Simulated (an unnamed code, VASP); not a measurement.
# ZrTeSe: VASP beside the unnamed code, part 2 of 2

Wanted: the spread between two codes on one cell, functional and k mesh. The cell is taken from a series of runs on this material, whose earlier steps may have relaxed, scaled, displaced or heated it; both programs get it as it stands.

VASP 6.6.1 and the unnamed code.

So far: Starting point; the unnamed code: zone-centre phonons, PBE.

## Step 3: VASP: zone-centre phonons, PBE

Level of this step: PBE; plane waves and PAW (Zr_sv, Se, Te) (VASP).

The same cell, functional, mesh and smearing now go to VASP, with its own data sets.

Lines of VASP's logs that name or quote its potential files are left out.

Contents of INCAR:

```
SYSTEM = ZrTeSe
PREC = Accurate
ENCUT = 500
EDIFF = 1E-08
NELM = 120
ISMEAR = 1
SIGMA = 0.15
LREAL = .FALSE.
ALGO = Normal
GGA = PE
NBANDS = 18
LASPH = .TRUE.
LORBIT = 11
LWAVE = .FALSE.
LCHARG = .FALSE.
ISIF = 2
LDIPOL = .TRUE.
IDIPOL = 3
DIPOL = 0.5 0.5 0.332
LVHAR = .TRUE.
IBRION = 8
GGA_COMPAT = .FALSE.
NELMDL = -8
```

Contents of POSCAR:

```
ZrTeSe
1.0
    3.8904853161      0.0000000000      0.0000000000
   -1.9452426580      3.3692591168      0.0000000000
    0.0000000000      0.0000000000     30.0000000000
Zr Se Te
1 1 1
Direct
    0.0000000000      0.0000000000      0.3367333867
    0.3333333333      0.6666666667      0.3860326785
    0.6666666667      0.3333333333      0.2739006014
```

Contents of KPOINTS:

```
Automatic mesh
0
Gamma
12 12 1
0 0 0
```

PAW data sets: Zr_sv, Se and Te (PBE family, release 64).

Launch:

```sh
$ export OMP_NUM_THREADS=3
$ mpirun -np 1 vasp_std
```

Numbers of over 12 decimals in the logs are rounded to 6 here.

Log:

```text
[banner, memory and clock lines left out]
running    1 mpi-ranks, on    1 nodes
 distrk:  each k-point on    1 cores,    1 groups
 distr:  one band on    1 cores,    1 groups
 Offloading initialized ...    1 GPUs detected
 POSCAR found type information on POSCAR ZrSeTe
 POSCAR found :  3 types and       3 ions
 LDA part: xc-table for (Slater+PW92), standard interpolation
 POSCAR, INCAR and KPOINTS ok, starting setup
 FFT: planning ... GRIDC
 FFT: planning ... GRID_SOFT
 FFT: planning ... GRID
 WAVECAR not read
 entering main loop
       N       E                     dE             d eps       ncg     rms          rms(c)
DAV:   1     0.168614501406E+03    0.16861E+03   -0.92588E+03   860   0.914E+02
DAV:   2    -0.135318650777E+00   -0.16875E+03   -0.16547E+03   978   0.204E+02
DAV:   3    -0.188907838401E+02   -0.18755E+02   -0.18705E+02  1224   0.655E+01
DAV:   4    -0.199035610537E+02   -0.10128E+01   -0.10112E+01  1056   0.121E+01
DAV:   5    -0.199324124115E+02   -0.28851E-01   -0.28833E-01  1062   0.222E+00
DAV:   6    -0.199329851003E+02   -0.57269E-03   -0.57259E-03  1000   0.317E-01
DAV:   7    -0.199329993479E+02   -0.14248E-04   -0.14247E-04  1128   0.474E-02
DAV:   8    -0.199329996685E+02   -0.32060E-06   -0.32053E-06  1008   0.730E-03    0.122E+01
DAV:   9    -0.186183131200E+02    0.13147E+01   -0.58282E+00   770   0.121E+01    0.569E+00
DAV:  10    -0.185484078367E+02    0.69905E-01   -0.98049E-01   904   0.440E+00    0.232E+00
DAV:  11    -0.185296011758E+02    0.18807E-01   -0.18146E-01   900   0.212E+00    0.820E-01
DAV:  12    -0.185290884037E+02    0.51277E-03   -0.14234E-02   966   0.755E-01    0.295E-01
DAV:  13    -0.185280380848E+02    0.10503E-02   -0.24878E-03  1000   0.338E-01    0.113E-01
DAV:  14    -0.185276267366E+02    0.41135E-03   -0.74573E-04   992   0.151E-01    0.669E-02
[...]
DAV:  23    -0.185279529535E+02   -0.71948E-05   -0.14786E-07   828   0.106E-03    0.276E-04
DAV:  24    -0.185279585119E+02   -0.55584E-05   -0.17026E-07   802   0.964E-04    0.227E-04
DAV:  25    -0.185279599970E+02   -0.14850E-05   -0.10755E-08   776   0.314E-04    0.122E-04
DAV:  26    -0.185279618363E+02   -0.18394E-05   -0.47130E-08   756   0.444E-04    0.104E-04
DAV:  27    -0.185279620803E+02   -0.24396E-06   -0.14942E-09   784   0.120E-04    0.605E-05
DAV:  28    -0.185279622399E+02   -0.15964E-06   -0.93627E-10   660   0.814E-05    0.198E-05
DAV:  29    -0.185279622651E+02   -0.25132E-07   -0.96930E-11   632   0.347E-05    0.176E-05
DAV:  30    -0.185279622723E+02   -0.72087E-08   -0.14485E-11   530   0.150E-05
   1 F= -.18527962E+02 E0= -.18528063E+02  d E =0.303252E-03
 Linear response reoptimize wavefunctions to high precision
DAV:   1    -0.185279622797E+02   -0.74042E-08   -0.27041E-11   612   0.158E-05
DAV:   2    -0.185279622797E+02    0.00000E+00   -0.12579E-12   514   0.344E-06
 Linear response DOF=            6
 Linear response progress:
  Degree of freedom:   1/  6
       N       E                     dE             d eps       ncg     rms          rms(c)
RMM:   1    -0.717081907207E+00   -0.71708E+00    0.32766E+00  2759   0.154E+01
RMM:   2    -0.665906690710E+00    0.51175E-01   -0.26360E-01  4350   0.312E+00    0.207E-01
RMM:   3    -0.668197291954E+00   -0.22906E-02   -0.39472E-02  4983   0.958E-01    0.847E-02
RMM:   4    -0.670667726784E+00   -0.24704E-02   -0.69477E-03  6556   0.320E-01    0.532E-02
RMM:   5    -0.671144997742E+00   -0.47727E-03   -0.92558E-04  6617   0.114E-01    0.218E-02
RMM:   6    -0.671117604201E+00    0.27394E-04   -0.12913E-04  6904   0.533E-02    0.282E-03
RMM:   7    -0.671094041749E+00    0.23562E-04   -0.42102E-05  7099   0.279E-02    0.171E-03
RMM:   8    -0.671089100542E+00    0.49412E-05   -0.19478E-05  7268   0.173E-02    0.831E-04
RMM:   9    -0.671099156390E+00   -0.10056E-04   -0.14116E-05  7313   0.117E-02    0.327E-04
RMM:  10    -0.671101630846E+00   -0.24745E-05   -0.84060E-06  7337   0.808E-03    0.226E-04
RMM:  11    -0.671102610143E+00   -0.97930E-06   -0.68086E-06  7405   0.612E-03    0.250E-04
RMM:  12    -0.671101963747E+00    0.64640E-06   -0.48280E-06  7245   0.484E-03    0.331E-04
RMM:  13    -0.671103130756E+00   -0.11670E-05   -0.37564E-06  6873   0.399E-03    0.182E-04
[...]
RMM:  21    -0.776582070135E+00    0.28608E-06   -0.42011E-07  1742   0.458E-04    0.129E-05
RMM:  22    -0.776582070593E+00   -0.45777E-09   -0.18851E-07  1832   0.383E-04    0.150E-05
RMM:  23    -0.776582148090E+00   -0.77497E-07   -0.20953E-07  1787   0.326E-04    0.115E-05
RMM:  24    -0.776582324791E+00   -0.17670E-06   -0.12649E-07  1748   0.282E-04    0.475E-06
RMM:  25    -0.776582353306E+00   -0.28515E-07   -0.14732E-07  1798   0.241E-04    0.565E-06
RMM:  26    -0.776582447563E+00   -0.94257E-07   -0.73787E-08  1728   0.211E-04    0.339E-06
RMM:  27    -0.776582500287E+00   -0.52723E-07   -0.92079E-08  1754   0.184E-04    0.164E-06
RMM:  28    -0.776582519738E+00   -0.19451E-07   -0.33581E-08  1676   0.162E-04    0.323E-06
RMM:  29    -0.776582520440E+00   -0.70200E-09   -0.34157E-08  1669   0.142E-04    0.397E-06
 first order change of Fermi-energy   0.10560E+01
 force on displaced ion       1 direction 3 :  -0.000   0.000 -36.229
 Linear response progress:
  Degree of freedom:   3/  6
       N       E                     dE             d eps       ncg     rms          rms(c)
[...]
first order change of Fermi-energy   0.23192E-03
 force on displaced ion       2 direction 1 :  -4.010   0.001   0.001
 Linear response progress:
  Degree of freedom:   4/  6
       N       E                     dE             d eps       ncg     rms          rms(c)
RMM:   1    -0.126810306447E+00   -0.12681E+00   -0.47052E-02  1748   0.143E+00
RMM:   2    -0.109845909395E+00    0.16964E-01   -0.88280E-03  1353   0.445E-01    0.222E-01
RMM:   3    -0.107470487345E+00    0.23754E-02   -0.72611E-03  1265   0.293E-01    0.165E-01
[... 6 lines left out ...]
RMM:  10    -0.107391841051E+00   -0.18651E-04    0.14500E-06  1596   0.291E-03    0.427E-04
RMM:  11    -0.107405615564E+00   -0.13775E-04    0.81268E-07  1545   0.212E-03    0.262E-04
RMM:  12    -0.107406981896E+00   -0.13663E-05    0.18602E-06  1682   0.119E-03    0.159E-04
RMM:  13    -0.107407449509E+00   -0.46761E-06    0.17201E-06  1572   0.976E-04    0.907E-05
RMM:  14    -0.107406869528E+00    0.57998E-06    0.20994E-06  1675   0.500E-04    0.988E-05
[...]
RMM:  19    -0.107403964681E+00    0.45083E-07    0.16134E-07  1631   0.470E-05    0.622E-06
RMM:  20    -0.107403934177E+00    0.30504E-07    0.86786E-08  1648   0.314E-05    0.261E-06
RMM:  21    -0.107403984147E+00   -0.49970E-07    0.42023E-08  1667   0.203E-05    0.188E-06
RMM:  22    -0.107404013939E+00   -0.29793E-07    0.18195E-08  1614   0.150E-05    0.108E-06
RMM:  23    -0.107404108739E+00   -0.94800E-07    0.15851E-08  1506   0.134E-05    0.119E-06
RMM:  24    -0.107404121549E+00   -0.12810E-07    0.18008E-08  1446   0.109E-05    0.995E-07
RMM:  25    -0.107404176366E+00   -0.54817E-07    0.35222E-08  1446   0.106E-05    0.497E-07
RMM:  26    -0.107404182180E+00   -0.58140E-08    0.15167E-08  1274   0.950E-06    0.120E-07
 first order change of Fermi-energy  -0.14809E+01
 force on displaced ion       2 direction 3 :   0.000  -0.000  -1.463
 Linear response progress:
  Degree of freedom:   5/  6
       N       E                     dE             d eps       ncg     rms          rms(c)
RMM:   1    -0.460651507394E-01   -0.46065E-01   -0.95043E-03  6609   0.816E-01
RMM:   2    -0.429052083763E-01    0.31599E-02   -0.59652E-03  5461   0.288E-01    0.665E-02
RMM:   3    -0.430386805497E-01   -0.13347E-03   -0.56691E-04  5608   0.948E-02    0.443E-02
[... 10 lines left out ...]
RMM:  14    -0.432903390615E-01   -0.19292E-07    0.17722E-07  7178   0.848E-05    0.176E-05
RMM:  15    -0.432903816601E-01   -0.42599E-07   -0.91023E-08  6484   0.559E-05    0.243E-06
RMM:  16    -0.432903852229E-01   -0.35628E-08    0.69966E-08  7003   0.346E-05    0.279E-06
 first order change of Fermi-energy   0.29687E-03
 force on displaced ion       3 direction 1 :  -2.440   0.000  -0.001
 Linear response progress:
  Degree of freedom:   6/  6
       N       E                     dE             d eps       ncg     rms          rms(c)
RMM:   1    -0.884955691420E-01   -0.88496E-01   -0.39784E-02  1772   0.115E+00
RMM:   2    -0.740850687521E-01    0.14411E-01   -0.76402E-03  1395   0.404E-01    0.240E-01
RMM:   3    -0.715499498344E-01    0.25351E-02   -0.74523E-03  1271   0.266E-01    0.108E-01
RMM:   4    -0.710858387910E-01    0.46411E-03   -0.52547E-04  1234   0.112E-01    0.752E-02
RMM:   5    -0.711447611965E-01   -0.58922E-04   -0.16584E-04  1527   0.475E-02    0.552E-02
RMM:   6    -0.712405814463E-01   -0.95820E-04   -0.53981E-05  1465   0.312E-02    0.232E-02
RMM:   7    -0.713389839230E-01   -0.98402E-04   -0.25309E-05  1481   0.207E-02    0.380E-03
RMM:   8    -0.713888601385E-01   -0.49876E-04   -0.84940E-06  1630   0.982E-03    0.268E-03
RMM:   9    -0.714309185965E-01   -0.42058E-04   -0.78174E-06  1576   0.533E-03    0.183E-03
RMM:  10    -0.714630431322E-01   -0.32125E-04   -0.46416E-06  1488   0.391E-03    0.577E-04
RMM:  11    -0.714791184646E-01   -0.16075E-04   -0.63704E-06  1555   0.244E-03    0.616E-04
RMM:  12    -0.714862532016E-01   -0.71347E-05   -0.45642E-06  1586   0.161E-03    0.198E-04
RMM:  13    -0.714876266452E-01   -0.13734E-05   -0.39863E-06  1621   0.114E-03    0.244E-04
RMM:  14    -0.714876049975E-01    0.21648E-07   -0.17964E-06  1617   0.683E-04    0.916E-05
[...]
RMM:  19    -0.714842242810E-01    0.21928E-06   -0.17680E-07  1628   0.582E-05    0.664E-06
RMM:  20    -0.714842114822E-01    0.12799E-07   -0.85820E-08  1665   0.329E-05    0.442E-06
RMM:  21    -0.714842494411E-01   -0.37959E-07   -0.81509E-08  1633   0.204E-05    0.380E-06
RMM:  22    -0.714842935741E-01   -0.44133E-07   -0.38937E-08  1645   0.129E-05    0.294E-06
RMM:  23    -0.714843904899E-01   -0.96916E-07   -0.34323E-08  1508   0.106E-05    0.134E-06
RMM:  24    -0.714844425897E-01   -0.52100E-07   -0.13573E-08  1535   0.772E-06    0.193E-06
RMM:  25    -0.714844733871E-01   -0.30797E-07   -0.17494E-08  1471   0.661E-06    0.269E-07
RMM:  26    -0.714844797992E-01   -0.64121E-08   -0.10823E-08  1264   0.562E-06    0.565E-07
 first order change of Fermi-energy  -0.41878E+00
 force on displaced ion       3 direction 3 :  -0.000   0.000  -2.045
 Linear response finished
```

Hardware: 1 × NVIDIA H100 80GB HBM3 (shared with other runs) with 1 MPI rank × 3 threads of AMD EPYC 7R13 (Zen 3), shared host.

Parts of OUTCAR (step 3):

```text
ion  position               nearest neighbor table
   1  0.000  0.000  0.337-   2 2.69   2 2.69   2 2.69   3 2.93   3 2.93   3 2.93
   2  0.333  0.667  0.386-   1 2.69   1 2.69   1 2.69
   3  0.667  0.333  0.274-   1 2.93   1 2.93   1 2.93

  LATTYP: Found a hexagonal cell.
 ALAT       =     3.8904853161
 C/A-ratio  =     7.7111202234

 Subroutine GETGRP returns: Found  6 space group operations
 (whereof  6 operations were pure point group operations)

The static configuration has the point symmetry C_3v.

 Found     19 irreducible k-points:

   k-points           NKPTS =     19   k-points in BZ     NKDIM =     19   number of bands    NBANDS=     18

   dimension x,y,z NGX =    28 NGY =   28 NGZ =  224
   dimension x,y,z NGXF=    56 NGYF=   56 NGZF=  448

   ENCUT  =  500.0 eV  36.75 Ry    6.06 a.u.   7.09  7.09 54.70*2*pi/ulx,y,z

   NELECT =      24.0000    total number of electrons

 k-points in reciprocal lattice and weights: Automatic mesh
   0.00000000  0.00000000  0.00000000       0.007
   0.08333333  0.00000000  0.00000000       0.042
   0.16666667  0.00000000  0.00000000       0.042
   0.25000000  0.00000000  0.00000000       0.042
   0.33333333  0.00000000  0.00000000       0.042
   0.41666667  0.00000000  0.00000000       0.042
   0.50000000  0.00000000  0.00000000       0.021
   0.08333333  0.08333333  0.00000000       0.042
   0.16666667  0.08333333  0.00000000       0.083
[...]
0.33333333  0.25000000  0.00000000       0.083
   0.33333333  0.33333333  0.00000000       0.014

 dipolmoment           0.000000      0.000000      0.000543 electrons x Angstroem

 average (electrostatic) potential at core
       1 -87.4391       2 -60.8377       3 -96.5413

  Total        0.0296085      0.0296085      0.0413650      0.0000000     -0.0000000     -0.0000000
  in kB        0.1206334      0.1206334      0.1685328      0.0000000     -0.0000000     -0.0000000
  external PRESSURE =       0.1365999 kB  Pullay stress =       0.0000000 kB

  energy-cutoff  :      500.00
  volume of cell :      393.24
      direct lattice vectors                 reciprocal lattice vectors
     3.890485316  0.000000000  0.000000000     0.257037341  0.148400578 -0.000000000
    -1.945242658  3.369259117  0.000000000     0.000000000  0.296801156  0.000000000
     0.000000000  0.000000000 30.000000000     0.000000000 -0.000000000  0.033333333

 POSITION                                       TOTAL-FORCE (eV/Angst)
 -----------------------------------------------------------------------------------
      0.00000      0.00000     10.10200        -0.000000      0.000000     -0.000848
     -0.00000      2.24617     11.58098         0.000000     -0.000000      0.015623
      1.94524      1.12309      8.21702         0.000000      0.000000     -0.014775
 -----------------------------------------------------------------------------------
    total drift:                               -0.000000      0.000000      0.000022

 Eigenvectors and eigenvalues of the dynamical matrix
 ----------------------------------------------------

   1 f  =   10.085686 THz    63.370236 2PiTHz  336.422284 cm-1    41.711028 meV
             X         Y         Z           dx          dy          dz
      0.000000  0.000000 10.102002     0.000000    0.000000   -0.980238
     -0.000000  2.246173 11.580980     0.000000    0.000000    0.153548
      1.945243  1.123086  8.217018    -0.000000   -0.000000    0.124724

   2 f  =    4.640140 THz    29.154861 2PiTHz  154.778416 cm-1    19.190069 meV
             X         Y         Z           dx          dy          dz
      0.000000  0.000000 10.102002     0.000000   -0.000000    0.019904
     -0.000000  2.246173 11.580980     0.000000   -0.000000    0.703844
      1.945243  1.123086  8.217018    -0.000000    0.000000   -0.710075

   3 f  =    4.269203 THz    26.824191 2PiTHz  142.405270 cm-1    17.655995 meV
             X         Y         Z           dx          dy          dz
      0.000000  0.000000 10.102002    -0.382648   -0.440548    0.000000
     -0.000000  2.246173 11.580980     0.524870    0.604290   -0.000000
      1.945243  1.123086  8.217018    -0.090013   -0.103633    0.000000

   4 f  =    4.269203 THz    26.824191 2PiTHz  142.405270 cm-1    17.655995 meV
             X         Y         Z           dx          dy          dz
      0.000000  0.000000 10.102002    -0.440548    0.382648   -0.000000
     -0.000000  2.246173 11.580980     0.604290   -0.524870   -0.000000
      1.945243  1.123086  8.217018    -0.103633    0.090013    0.000000

   5 f  =    2.799432 THz    17.589350 2PiTHz   93.379000 cm-1    11.577515 meV
             X         Y         Z           dx          dy          dz
      0.000000  0.000000 10.102002     0.390023    0.449040    0.000000
     -0.000000  2.246173 11.580980     0.200747    0.231124   -0.000000
      1.945243  1.123086  8.217018    -0.487434   -0.561191    0.000000

   6 f  =    2.799432 THz    17.589350 2PiTHz   93.379000 cm-1    11.577515 meV
             X         Y         Z           dx          dy          dz
      0.000000  0.000000 10.102002    -0.449040    0.390023   -0.000000
     -0.000000  2.246173 11.580980    -0.231124    0.200747    0.000000
      1.945243  1.123086  8.217018     0.561191   -0.487434   -0.000000

   7 f/i=    0.002935 THz     0.018442 2PiTHz    0.097906 cm-1     0.012139 meV
             X         Y         Z           dx          dy          dz
      0.000000  0.000000 10.102002    -0.479139    0.275987    0.000000
     -0.000000  2.246173 11.580980    -0.446600    0.257244    0.000000
      1.945243  1.123086  8.217018    -0.567316    0.326777    0.000000

   8 f/i=    0.002935 THz     0.018442 2PiTHz    0.097906 cm-1     0.012139 meV
             X         Y         Z           dx          dy          dz
      0.000000  0.000000 10.102002    -0.275987   -0.479139    0.000000
     -0.000000  2.246173 11.580980    -0.257244   -0.446600   -0.000000
      1.945243  1.123086  8.217018    -0.326777   -0.567316    0.000000

   9 f/i=    4.212568 THz    26.468346 2PiTHz  140.516149 cm-1    17.421774 meV
             X         Y         Z           dx          dy          dz
      0.000000  0.000000 10.102002    -0.000000    0.000000   -0.196817
     -0.000000  2.246173 11.580980    -0.000000    0.000000   -0.693560
      1.945243  1.123086  8.217018    -0.000000    0.000000   -0.692991

 ELASTIC MODULI CONTR FROM IONIC RELAXATION (kBar)
 Direction    XX          YY          ZZ          XY          YZ          ZX
 --------------------------------------------------------------------------------
 XX         -75.2729    -41.4180   -110.1153     -0.0000     41.0134      0.0000
 YY         -41.4180    -75.2729   -110.1153     -0.0000    -41.0134     -0.0000
 ZZ        -110.1153   -110.1153   -209.8185     -0.0000     -0.0000      0.0000
 XY          -0.0000     -0.0000     -0.0000    -16.9274     -0.0000     36.7711
 YZ          41.0134    -41.0134     -0.0000     -0.0000   -114.2929     -0.0000
 ZX           0.0000     -0.0000      0.0000     36.7711     -0.0000    -87.6144
 --------------------------------------------------------------------------------

 vacuum level on the upper side and lower side of the slab         2.273         2.266
```

Energies printed during the response cycles are not total energies of the cell.

## Step 4: Side by side

Known differences besides the potentials themselves: the unnamed code cuts the interaction across the vacuum, VASP repeats the sheet with a dipole correction (LDIPOL); VASP's run holds the zone centre alone; the data sets hold 44 valence electrons in the unnamed code (on its default PAW (the set named soft_2) files) and 24 in VASP; the cutoff is 420 eV in the unnamed code and 500 eV in VASP. Total energies have different zeros and are not compared.

Both answers:

| quantity | unnamed code | VASP | difference |
| --- | --- | --- | --- |
| frequency 1 of the sorted lists (cm⁻¹) | 0.0 | -140.5 | +140.5 |

That frequency is where the two lists differ most. Here are all the zone-centre modes by rising frequency (cm⁻¹; imaginary ones negative). Three are rigid translations and should lie at zero:

| program | modes |
| --- | --- |
| unnamed code | 0.0, 0.0, 0.0, 93.3, 93.3, 141.7, 141.7, 155.4, 236.1 |
| VASP | -140.5, -0.1, -0.1, 93.4, 93.4, 142.4, 142.4, 154.8, 336.4 |

Not compared: the zone-centre modes one by one (VASP has an acoustic mode far from zero). Where the cell holds vacuum, a pressure given here is an average over it and none of the material.

## Step 5: What came out

* difference in frequency 1 of the sorted lists (zone-centre phonons, PBE): 141 cm⁻¹

What this shows: The difference in frequency 1 of the sorted lists is 141 cm⁻¹ (zone-centre phonons, PBE). The data sets hold unlike numbers of valence electrons (44 in the unnamed code and 24 in VASP), so part of the differences may come from the potentials. What causes the difference of the zone-centre phonons, PBE pair stays open here. Such differences can come from data sets, numerical settings and the points named under the comparisons, not from the functional's error against experiment.

## Rerun: the dipole correction in a response run

The input of VASP's phonon run in step 3 combines linear response (IBRION = 8) with the dipole correction (LDIPOL). VASP doesn't warn of that, but in this version the combination can spoil the modes that move atoms along the normal. The modes show it: a free slab can be moved in any direction at no cost, so three of them must be zero, yet only two lie within 10 cm⁻¹ of zero.

The rerun leaves the dipole correction out. Changes to INCAR:

```diff
-LDIPOL = .TRUE.
-IDIPOL = 3
-DIPOL = 0.5 0.5 0.332
-LVHAR = .TRUE.
```

VASP rounds the bands to 32 for these ranks. Before and after:

| run | LDIPOL |
| --- | --- |
| first run | on |
| rerun | off |
| finite displacements | on |

The modes in cm⁻¹, with imaginary ones negative and each column sorted, so that a row need not be the same vibration throughout:

| no. | first run | rerun | finite displacements | unnamed code, unchanged |
| --- | --- | --- | --- | --- |
| 1 | -140.5 | 0.0 | 0.0 | 0.0 |
| 2 | -0.1 | 0.0 | 0.0 | 0.0 |
| 3 | -0.1 | 0.0 | 0.0 | 0.0 |
| 4 | 93.4 | 93.4 | 93.4 | 93.3 |
| 5 | 93.4 | 93.4 | 93.4 | 93.3 |
| 6 | 142.4 | 142.3 | 142.3 | 141.7 |
| 7 | 142.4 | 142.3 | 142.3 | 141.7 |
| 8 | 154.8 | 155.6 | 155.5 | 155.4 |
| 9 | 336.4 | 236.1 | 236.4 | 236.1 |

Finite displacements (IBRION = 6) are an independent check, and do work with the dipole correction. Row by row, the rerun and that check differ by at most 0.3 cm⁻¹. The first run was on 1 × NVIDIA H100 80GB HBM3 (shared with other runs) with 1 MPI rank × 3 threads of AMD EPYC 7R13 (Zen 3), shared host. The new runs used another build of VASP 6.6.1, on 32 MPI ranks of AMD EPYC (Zen 3) in a virtual machine, shared host.

Row by row, the first run and the rerun differ most at no. 1 (-140.5 against 0.0 cm⁻¹) and no. 9 (336.4 against 236.1 cm⁻¹). Row by row, the rerun and the unnamed code differ by at most 0.6 cm⁻¹. These values supersede the first ones. Other numbers and conclusions above still rest on the first settings, and may be off too.

[Lines on the potential files, build, host, timing and source positions are cut from VASP's logs without a mark.]

[Logs are printed without paths, hosts, clocks, repeated set-up lines and the standing remarks that a program may print on its own settings, such as how far it seeks lower states.]

[Hosts, paths, dates, database ids (printed as entryN), source tags and the programs' standing remarks are cut or masked in the printed files.]

[VASP runs that did not converge can be left out without a line of their own.]
